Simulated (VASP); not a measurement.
# MgAuC2N2: single point with PBE

The system is MgAuC2N2.

```
Mg C Au N
1.0
     3.38026    0.00000    0.00000
    -1.22058    3.21770    0.00000
    -0.78590   -1.62360    8.61885
Mg C Au N
1 2 1 2
Cartesian
  0.0000 0.0000 0.0000
  1.5943 2.2884 1.6544
  -0.2205 -0.6943 6.9644
  0.6869 0.7970 4.3094
  1.2602 1.7393 2.6320
  0.1136 -0.1452 5.9868
```

| Property | Result |
| --- | --- |
| Program | VASP 6.6.1 |
| Task | single point |
| Functional | PBE |
| Potentials or basis | VASP PAW PBE potentials, release 64 (Mg_sv, C, Au_sv_GW, N) |
| Cutoff | 600 eV |
| k mesh | 6 × 6 × 2 |
| Occupations | gaussian, width 0.1 eV |
| Spin | no spin polarisation |

```yaml
Pressure: 4.5 GPa
Largest_force: 2.164 eV/Å
Band_gap_on_the_k_mesh: zero (an odd number of electrons rules out a gap without spin polarisation)
```

Forces in eV/Å, atoms in the order of the input:
```
Mg   0.000  0.000  0.000
C   -0.194 -0.323 -0.471
C    0.194  0.323  0.471
Au   0.000  0.000  0.000
N   -0.615 -1.002  1.817
N    0.615  1.002 -1.817
```

Stress tensor (GPa, compression positive):
```
 3.33 -0.12 -1.04
-0.12  3.08 -1.55
-1.04 -1.55  7.04
```

Levels at points of the mesh, in eV from the Fermi level:
| k point | band 21 | band 22 | band 23 | band 24 | band 25 | band 26 | band 27 | band 28 |
| --- | --- | --- | --- | --- | --- | --- | --- | --- |
| (0.00, 0.00, 0.00) | -4.13 | -3.60 | -3.51 | 0.67 | 1.81 | 2.66 | 2.92 | 3.08 |
| (0.50, 0.00, 0.00) | -3.79 | -3.44 | -2.21 | 0.12 | 0.19 | 2.31 | 2.75 | 3.50 |
| (0.00, 0.50, 0.00) | -3.72 | -3.42 | -2.34 | 0.13 | 0.29 | 2.43 | 2.90 | 3.43 |
| (0.50, 0.50, 0.00) | -3.94 | -3.33 | -1.88 | -1.15 | 1.27 | 1.65 | 2.24 | 2.73 |
| (0.00, 0.00, 0.50) | -4.10 | -3.59 | -3.47 | 0.28 | 2.49 | 2.63 | 2.76 | 3.19 |
| (0.50, 0.00, 0.50) | -3.76 | -3.41 | -2.25 | -0.62 | 1.10 | 2.24 | 3.13 | 3.30 |
| (0.00, 0.50, 0.50) | -3.72 | -3.40 | -2.39 | -0.52 | 1.06 | 2.43 | 3.27 | 3.29 |
| (0.50, 0.50, 0.50) | -3.88 | -3.33 | -1.85 | -0.28 | 0.49 | 0.91 | 2.05 | 4.17 |

Run time: 2.4 min on 1 thread of AMD EPYC 7R13 Processor (Zen 3), with other jobs on the host, peak memory 0.3 GiB.

Caveat: the k points lie up to 0.36 Å⁻¹ apart, too coarse for converged energies and pressures of a metal; the cutoff is under 1.25 times the usual one of these potentials, so pressure, stress and relaxed cells hold a basis-set (Pulay) error; spin-orbit coupling is left out, which moves the levels of the heavy elements; forces of over 1 eV/Å act on the atoms, so gaps and moduli don't describe the material at rest.

Checking the settings:

A setting needs another look in the VASP run above. ENCUT = 600 eV leaves little margin over the default cutoff (ENMAX) of the Mg_sv potential. An incomplete basis shows most in the stress, where it acts as a false pressure (Pulay stress), and so also in a relaxed cell. The usual choice for stresses is about 1.3 times the largest ENMAX.

The run was repeated with this line in the INCAR, all else as before:

```
ENCUT = 650
```

|  | first run | second run |
| --- | --- | --- |
| pressure (GPa) | 4.48 | 4.34 |
| largest force on an atom (eV/Å) | 2.164 | 2.161 |

Here the values hardly move, which could only be known by checking.

Both runs used VASP 6.6.1, the later one in a build with local bug fixes that don't change this comparison. The second took 128 s on one core of an Intel Xeon 6975P-C, on a shared host.

The run was launched with:

```sh
cat potpaw_PBE.64/Mg_sv/POTCAR potpaw_PBE.64/C/POTCAR potpaw_PBE.64/Au_sv_GW/POTCAR potpaw_PBE.64/N/POTCAR > POTCAR
mpirun -np 1 vasp_std > vasp.out
```
